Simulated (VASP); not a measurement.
# Nd2CdC2 in VASP: further runs

Nd2CdC2 is run at these levels: PBE; tasks: single point.

All numbers are computed with VASP 6.6.1; they aren't measurements. Logs are shortened: lines on timing, memory, paths and dates and some standing lists are left out, and cuts for length are marked.

## Step 1: The cell of the first run

The structure is monoclinic, space group C2/m (No. 12). Conventional cell: a = 5.967 Å, b = 5.860 Å, c = 6.411 Å, α = 90.00°, β = 104.62°, γ = 90.00°. Within 3.8 Å of Nd (site symmetry 2/m) lie 8 C at 2.82 to 3.27 Å and 2 Cd at 3.21 Å and 2 Nd at 3.79 Å. Nd (site symmetry 2/m) has 2 C at 2.56 Å and 4 Cd at 2.93 to 2.98 Å within 3.4 Å. Within 3.9 Å of Cd (site symmetry 2/m) lie 6 Nd at 2.93 to 3.21 Å and 6 C at 3.47 to 3.89 Å. C (site symmetry m) has 1 C at 1.30 Å within 1.7 Å.

The cell was generated, and may not be a known phase.

## Step 2: Single point, PBE

Input file INCAR:

```
  ALGO = Normal
  EDIFF = 1E-6
  ENCUT = 600
  GGA = PE
  GGA_COMPAT = False
  ISIF = 2
  ISMEAR = 0
  LASPH = True
  LCHARG = False
  LMAXMIX = 6
  LREAL = False
  LWAVE = False
  NBANDS = 32
  NELM = 200
  PREC = Accurate
  SIGMA = 0.1
```

Input file KPOINTS:

```
k-points
0
Gamma
  4 4 4
```

Input file POSCAR:

```
Nd2CdC2
1.0
    2.9837283598     -2.9300802614      0.0000000000
    2.9837283598      2.9300802614      0.0000000000
   -1.6177426981      0.0000000000      6.2037020211
Nd Cd C
2 1 2
Direct
    0.5000000000      0.5000000000      0.5000000000
    0.0000000000      0.0000000000      0.0000000000
    0.5000000000      0.5000000000      0.0000000000
    0.0124468165      0.0124468165      0.4018858611
    0.9875531835      0.9875531835      0.5981141389
```

Potentials or basis: VASP PAW PBE potentials, release 64 (Nd, Cd, C).

Launch:

```console
cat potpaw_PBE.64/Nd/POTCAR potpaw_PBE.64/Cd/POTCAR potpaw_PBE.64/C/POTCAR > POTCAR
mpirun -np 1 vasp_std > vasp.out
```

OUTCAR:

```text
EDIFF = 1E-6
   ENCUT = 600
   GGA = PE
   ISIF = 2
   ISMEAR = 0
   LASPH = True
   LREAL = False
   NELM = 200
   PREC = Accurate

 ion  position               nearest neighbor table
   1  0.500  0.500  0.500-   3 3.21   3 3.21
   2  0.000  0.000  0.000-   4 2.56   5 2.56   3 2.93   3 2.93   3 2.98   3 2.98
   3  0.500  0.500  0.000-   2 2.93   2 2.93   2 2.98   2 2.98   1 3.21   1 3.21
   4  0.012  0.012  0.402-   5 1.30   2 2.56
   5  0.988  0.988  0.598-   4 1.30   2 2.56

  LATTYP: Found a base centered monoclinic cell.
 ALAT       =     5.9674567196
 B/A-ratio  =     0.9820197780
 C/A-ratio  =     1.0743543252
 COS(beta)  =    -0.2523321766

  Lattice vectors:

 A1 = (   2.9837283598,  -2.9300802614,   0.0000000000)
 A2 = (   2.9837283598,   2.9300802614,   0.0000000000)
 A3 = (  -1.6177426981,   0.0000000000,   6.2037020211)

Analysis of symmetry for initial positions (statically):
=====================================================================
 Subroutine PRICEL returns:
 Original cell was already a primitive cell.

 Routine SETGRP: Setting up the symmetry group for a
 base centered monoclinic supercell.

 Subroutine GETGRP returns: Found  4 space group operations
 (whereof  4 operations were pure point group operations)
 out of a pool of  4 trial point group operations.

The static configuration has the point symmetry C_2h.

Analysis of symmetry for dynamics (positions and initial velocities):
=====================================================================
 Subroutine PRICEL returns:
 Original cell was already a primitive cell.

 Routine SETGRP: Setting up the symmetry group for a
 base centered monoclinic supercell.

 Subroutine GETGRP returns: Found  4 space group operations
 (whereof  4 operations were pure point group operations)
 out of a pool of  4 trial point group operations.

The dynamic configuration has the point symmetry C_2h.

 Subroutine INISYM returns: Found  4 space group operations
 (whereof  4 operations are pure point group operations),
 and found     1 'primitive' translations

----------------------------------------------------------------------------------------

                                     Primitive cell

  volume of cell :     108.4725

  direct lattice vectors                    reciprocal lattice vectors
     2.983728360 -2.930080261  0.000000000     0.167575576 -0.170643790  0.043698773
     2.983728360  2.930080261  0.000000000     0.167575576  0.170643790  0.043698773
    -1.617742698  0.000000000  6.203702021     0.000000000  0.000000000  0.161194074

  length of vectors
     4.181866242  4.181866242  6.411162937     0.243126427  0.243126427  0.161194074

  position of ions in fractional coordinates (direct lattice)
     0.500000000  0.500000000  0.500000000
     0.000000000  0.000000000  0.000000000
     0.500000000  0.500000000  0.000000000
     0.012446817  0.012446817  0.401885861
     0.987553183  0.987553183  0.598114139

  ion indices of the primitive-cell ions
   primitive index   ion index
                 1           1
                 2           2
                 3           3
                 4           4
                 5           5

----------------------------------------------------------------------------------------

 KPOINTS: k-points

Automatic generation of k-mesh.
 Grid dimensions read from file:
 generate k-points for:    4    4    4

 Generating k-lattice:

  Cartesian coordinates                     Fractional coordinates (reciprocal lattice)
     0.041893894 -0.042660947  0.010924693     0.250000000 -0.000000000  0.000000000
     0.041893894  0.042660947  0.010924693    -0.000000000  0.250000000  0.000000000
     0.000000000  0.000000000  0.040298518     0.000000000  0.000000000  0.250000000

  Length of vectors
     0.060781607  0.060781607  0.040298518

  Shift w.r.t. Gamma in fractional coordinates (k-lattice)
     0.000000000  0.000000000  0.000000000

 Subroutine IBZKPT returns following result:
 ===========================================

 Found     24 irreducible k-points:

 Following reciprocal coordinates:
            Coordinates               Weight
  0.000000  0.000000  0.000000      1.000000
  0.250000  0.000000  0.000000      4.000000
  0.500000  0.000000  0.000000      2.000000
  0.250000  0.250000  0.000000      2.000000
  0.500000  0.250000  0.000000      4.000000
 -0.250000  0.250000  0.000000      2.000000
[... 16 lines left out ...]
 -0.250000  0.250000  0.500000      2.000000
  0.500000  0.500000  0.500000      1.000000
   k-points           NKPTS =     24   k-points in BZ     NKDIM =     24   number of bands    NBANDS=     32
   number of dos      NEDOS =    301   number of ions     NIONS =      5
   total plane-waves  NPLWV =  69984
   dimension x,y,z NGX =    36 NGY =   36 NGZ =   54
   dimension x,y,z NGXF=    72 NGYF=   72 NGZF=  108
   ions per type =               2   1   2
   NGX,Y,Z   is equivalent  to a cutoff of  14.31, 14.31, 14.00 a.u.
   NGXF,Y,Z  is equivalent  to a cutoff of  28.62, 28.62, 28.01 a.u.
 SYSTEM =  unknown system
   PREC   = accura    normal or accurate (medium, high low for compatibility)
   ISTART =      0    job   : 0-new  1-cont  2-samecut
   ICHARG =      2    charge: 1-file 2-atom 10-const
   ISPIN  =      1    spin polarized calculation?
   LNONCOLLINEAR =      F non collinear calculations
   LSORBIT =      F    spin-orbit coupling
   LASPH  =      T    aspherical Exc in radial PAW
   ENCUT  =  600.0 eV  44.10 Ry    6.64 a.u.   8.35  8.35 12.80*2*pi/ulx,y,z
   NELM   =    200;   NELMIN=  2; NELMDL= -5     # of ELM steps
   EDIFF  = 0.1E-05   stopping-criterion for ELM
   LREAL  =      F    real-space projection
   EDIFFG = 0.1E-04   stopping-criterion for IOM
   NSW    =      0    number of steps for IOM
   IBRION =     -1    ionic relax: 0-MD 1-quasi-New 2-CG
   NFREE  =      0    steps in history (QN), initial steepest desc. (CG)
   ISIF   =      2    stress and relaxation
   ISYM   =      2    0-nonsym 1-usesym 2-fastsym
   POTIM  = 0.5000    time-step for ionic-motion
   TEBEG  =    0.0;   TEEND  =   0.0 temperature during run
   PSTRESS=    0.0 pullay stress
   NELECT =      48.0000    total number of electrons
   NUPDOWN=      -1.0000    fix difference up-down
   EMIN   =  10.00;   EMAX   =-10.00  energy-range for DOS
   EFERMI =   0.00;   METHOD = LEGACY
   ISMEAR =     0;   SIGMA  =   0.10  broadening in eV -4-tet -1-fermi 0-gaus
   EFERMI_NEDOS =   21; number of points for ismear=-14 and -15
   IALGO  =     38    algorithm
   IMIX   =      4    mixing-type and parameters
     AMIX     =   0.40;   BMIX     =  1.00
     AMIX_MAG =   1.60;   BMIX_MAG =  1.00
  volume/ion in A,a.u.               =      21.69       146.40
  Fermi-wavevector in a.u.,A,eV,Ry     =   1.247523  2.357477 21.174943  1.556314
  Thomas-Fermi vector in A             =   2.381652
   LORBIT       =      0    0 simple, 1 ext, 2 COOP (PROOUT), +10 PAW based schemes
   GGA     = PE    functional components
   LHFCALC =     F    Hartree Fock is set to
   AEXX    =    0.0000 exact exchange contribution
   IVDW    =     0    specifies the selected vdW correction
   LEPSILON=     F    determine dielectric tensor
   LRPA    =     F    only Hartree local field effects (RPA)
 non-spin polarized calculation
 Gauss-broadening in eV      SIGMA  =   0.10
  energy-cutoff  :      600.00
  volume of cell :      108.47
 maximum number of plane-waves:      3650
 NGX is ok and might be reduce to    36
   NGX = 17   NGY = 17   NGZ = 25

 number of electron      47.9999993 magnetization

 Free energy of the ion-electron system (eV)
  ---------------------------------------------------
  ext. energy  EPLUGINS =         0.00000000
  ---------------------------------------------------
  free energy    TOTEN  =       -28.06096066 eV

  energy without entropy =      -27.79830069  energy(sigma->0) =      -27.92963068

 E-fermi :   3.9488     XC(G=0): -10.2173

 val. band max:        3.9480787292   @ k =   0.2500   0.2500   0.0000
 cond. band min:       3.9516399399   @ k =   0.5000   0.5000   0.5000
 fundamental gap:      0.0035612107
 Fermi energy:         3.9487940800

 k-point     1 :       0.0000    0.0000    0.0000
  band No.  band energies     occupation
      1     -33.1999      2.00000
      2     -32.8935      2.00000
      3     -14.6245      2.00000
      4     -14.4389      2.00000
      5     -14.3733      2.00000
      6     -14.1941      2.00000
[... 24 lines left out ...]
     31       4.1586      0.00300
     32       4.1850      0.00084

 k-point     2 :       0.2500    0.0000    0.0000
  band No.  band energies     occupation
      1     -33.1948      2.00000
      2     -32.8886      2.00000
      3     -14.5851      2.00000
      4     -14.5287      2.00000
      5     -14.3847      2.00000
      6     -14.3236      2.00000
[... 24 lines left out ...]
     31       4.1214      0.01467
     32       4.1674      0.00199

 k-point     3 :       0.5000    0.0000    0.0000
  band No.  band energies     occupation
      1     -33.1897      2.00000
      2     -32.8837      2.00000
      3     -14.6943      2.00000
      4     -14.4631      2.00000
      5     -14.4601      2.00000
      6     -14.3636      2.00000
[... 24 lines left out ...]
     31       4.1700      0.00176
     32       4.1971      0.00045

 k-point     4 :       0.2500    0.2500    0.0000
  band No.  band energies     occupation
      1     -33.1899      2.00000
      2     -32.8850      2.00000
      3     -14.5651      2.00000
      4     -14.4805      2.00000
      5     -14.4689      2.00000
      6     -14.3336      2.00000
[... 654 lines left out ...]
     31       4.1419      0.00632
     32       4.1634      0.00241

 k-point    23 :      -0.2500    0.2500    0.5000
  band No.  band energies     occupation
      1     -33.1895      2.00000
      2     -32.8847      2.00000
      3     -14.5526      2.00000
      4     -14.5284      2.00000
      5     -14.5011      2.00000
      6     -14.3226      2.00000
[... 24 lines left out ...]
     31       4.1264      0.01200
     32       4.1682      0.00192

 k-point    24 :       0.5000    0.5000    0.5000
  band No.  band energies     occupation
      1     -33.1810      2.00000
      2     -32.8769      2.00000
      3     -14.6043      2.00000
      4     -14.5336      2.00000
      5     -14.4581      2.00000
      6     -14.3793      2.00000
[... 24 lines left out ...]
     31       4.1697      0.00179
     32       4.1832      0.00091

------------------------ aborting loop because EDIFF is reached ----------------------------------------

  FORCE on cell =-STRESS in cart. coord.  units (eV):
  Direction    XX          YY          ZZ          XY          YZ          ZX
  --------------------------------------------------------------------------------------
  -------------------------------------------------------------------------------------
  Total       -1.4280322     -1.0555757     -0.9054496      0.0000000      0.0000000      0.7804038
  in kB      -21.0925382    -15.5912252    -13.3738095      0.0000000      0.0000000     11.5268397
  external PRESSURE =     -16.6858576 kB  Pullay stress =       0.0000000 kB

 VOLUME and BASIS-vectors are now :
 -----------------------------------------------------------------------------
  energy-cutoff  :      600.00
  volume of cell :      108.47
      direct lattice vectors                 reciprocal lattice vectors
     2.983728360 -2.930080261  0.000000000     0.167575576 -0.170643790  0.043698773
     2.983728360  2.930080261  0.000000000     0.167575576  0.170643790  0.043698773
    -1.617742698  0.000000000  6.203702021     0.000000000  0.000000000  0.161194074

 POSITION                                       TOTAL-FORCE (eV/Angst)
 -----------------------------------------------------------------------------------
      2.17486      0.00000      3.10185        -0.000000      0.000000      0.000000
      0.00000      0.00000      0.00000        -0.000000     -0.000000      0.000000
      2.98373      0.00000      0.00000        -0.000000      0.000000      0.000000
     -0.57587      0.00000      2.49318         0.297471     -0.000000     -0.640538
      4.92559      0.00000      3.71052        -0.297471     -0.000000      0.640538
 -----------------------------------------------------------------------------------
    total drift:                                0.000000      0.000000      0.000000

  FREE ENERGIE OF THE ION-ELECTRON SYSTEM (eV)
  ---------------------------------------------------
  free  energy   TOTEN  =       -28.0609606629 eV

  energy  without entropy=      -27.7983006935  energy(sigma->0) =      -27.92963068
```

It took 4.4 min on 1 thread of AMD EPYC 9R45 (Zen 5), shared host; peak memory 0.3 GiB.

What came out:

```yaml
Free_energy: -28.0610 eV
Pressure: -1.7 GPa
Largest_force: 0.706 eV/Å
Band_gap_on_the_k_mesh: zero (bands 24 and 25 overlap by 0.03 eV)
```

Forces on the atoms (eV/Å):
```
Nd   0.000  0.000  0.000
Nd   0.000  0.000  0.000
Cd   0.000  0.000  0.000
C    0.297  0.000 -0.641
C   -0.297  0.000  0.641
```

Levels at points of the mesh, in eV from the Fermi level:
```csv
k point,band 19,band 20,band 21,band 22,band 23,band 24,band 25,band 26,band 27,band 28
"(0.00, 0.00, 0.00)",-2.99,-0.08,-0.06,-0.05,-0.05,0.01,0.02,0.07,0.12,0.13
"(0.50, 0.00, 0.00)",-2.59,-1.42,-0.71,-0.09,-0.05,0.03,0.04,0.06,0.08,0.13
"(0.50, 0.50, 0.00)",-3.39,-0.68,-0.52,-0.09,-0.05,-0.04,-0.01,0.02,0.06,0.10
"(0.00, 0.00, 0.50)",-2.80,-0.59,-0.20,-0.03,0.00,0.01,0.02,0.05,0.06,0.06
"(0.50, 0.00, 0.50)",-2.06,-1.57,-0.42,-0.16,-0.10,0.00,0.04,0.06,0.09,0.12
"(0.50, 0.50, 0.50)",-2.33,-0.60,-0.50,-0.26,-0.02,0.00,0.00,0.01,0.09,0.12
```

Caveat: the k points lie up to 0.38 Å⁻¹ apart; spin-orbit coupling is left out, which moves the levels of the heavy elements; semilocal functionals describe open f shells poorly, which spoils levels, moments and volumes.

## Step 3: Single point, PBE

This run uses another cell than the first one, of 22.24 Å³/atom.

Input file INCAR:

```
ALGO = Normal ; EDIFF = 1E-6
ENCUT = 600 ; GGA = PE
GGA_COMPAT = False ; ISIF = 2
ISMEAR = 0 ; LASPH = True
LCHARG = False ; LMAXMIX = 6
LREAL = False ; LWAVE = False
NBANDS = 32 ; NELM = 200
PREC = Accurate ; SIGMA = 0.2
```

Input file KPOINTS:

```
k-points
0
Gamma
  4 4 3
```

Input file POSCAR:

```
Nd2CdC2
1.0
    4.0710283091     -0.8687016300     -0.0547202139
    0.8438420420      4.0742128883     -0.3587321308
   -0.0565235579      1.0951467856      6.3341756390
Nd Cd C
2 1 2
Direct
    0.5000000000      0.0000000000      0.0000000000
    0.0000000000      0.5000000000      0.5000000000
    0.0000000000      0.5000000000      0.0000000000
    0.4947649482      0.0079412852      0.6004675880
    0.5052350518      0.9920587148      0.3995324120
```

Potentials or basis: VASP PAW PBE potentials, release 64 (Nd, Cd, C).

Launch:

```console
cat potpaw_PBE.64/Nd/POTCAR potpaw_PBE.64/Cd/POTCAR potpaw_PBE.64/C/POTCAR > POTCAR
mpirun -np 1 vasp_std > vasp.out
```

Run time: 4.6 min. Hardware: 1 thread of AMD EPYC 9R45 (Zen 5), shared host; peak memory 0.31 GiB.

It converged, with:

```yaml
Free_energy: -28.4707 eV
Pressure: -2.0 GPa
Largest_force: 0.577 eV/Å
Band_gap_on_the_k_mesh: zero (bands 24 and 25 overlap by 0.02 eV)
```

Forces in eV/Å, atoms in the order of the input:
```
Nd   0.000  0.000  0.000
Nd   0.000  0.000  0.000
Cd   0.000  0.000  0.000
C   -0.014  0.109  0.566
C    0.014 -0.109 -0.566
```

Stress tensor (GPa, compression positive):
```
-1.56  0.11  0.14
 0.11 -1.78 -0.45
 0.14 -0.45 -2.54
```

Levels at points of the mesh, in eV from the Fermi level:
| k point | band 21 | band 22 | band 23 | band 24 | band 25 | band 26 |
| --- | --- | --- | --- | --- | --- | --- |
| (0.00, 0.00, 0.00) | -0.01 | 0.01 | 0.04 | 0.06 | 0.10 | 0.13 |
| (0.50, 0.00, 0.00) | -0.75 | -0.04 | 0.01 | 0.03 | 0.09 | 0.10 |
| (0.00, 0.50, 0.00) | -0.75 | -0.04 | 0.02 | 0.03 | 0.09 | 0.10 |
| (0.50, 0.50, 0.00) | -0.63 | -0.07 | 0.01 | 0.03 | 0.05 | 0.06 |

Caveat: the k points lie up to 0.38 Å⁻¹ apart; the highest band isn't always empty, so the run may have too few bands; spin-orbit coupling is left out, which moves the levels of the heavy elements; semilocal functionals describe open f shells poorly, which spoils levels, moments and volumes. Spin polarisation is off, so any magnetic state and its effect on volume and gap are missing.

A closer look at the VASP input:

The output of one of the VASP runs behind these results (Nd2CdC2, PBE, 4×4×3 mesh) holds a warning:

```
Your highest band is occupied at some k-points! Unless you are
performing a calculation for an insulator or semiconductor, without
unoccupied bands, you have included TOO FEW BANDS!! Please increase
the parameter NBANDS in file INCAR to ensure that the highest band
is unoccupied at all k-points. It is always recommended to include
a few unoccupied bands to accelerate the convergence of
molecular-dynamics runs (even for insulators or semiconductors),
since the presence of unoccupied bands improves wavefunction
prediction and helps to suppress 'band-crossings'.
```

With 32 bands the highest one wasn't always empty. A run without an empty band can't tell whether further states should be occupied, and if they should, its results are off.

The run was repeated with this line in the INCAR, and nothing else changed:

```
NBANDS = 45
```

The warning no longer appears.

|  | first run | second run |
| --- | --- | --- |
| energy per atom, σ → 0 (eV) | -5.6096 | -5.6075 |
| pressure (GPa) | -1.96 | -1.53 |
| largest force on an atom (eV/Å) | 0.577 | 0.564 |

With the change the pressure rises by 0.43 GPa and the energy per atom rises by 0.0021 eV. As far as this setting goes, the second run's values are the better ones. The other settings and the input cell are as before, and weren't tested.

Both runs used VASP 6.6.1, the later one in a build with local bug fixes that don't change this comparison. The second took 8.7 min on one core of an Intel Xeon Platinum 8375C, on a shared host.
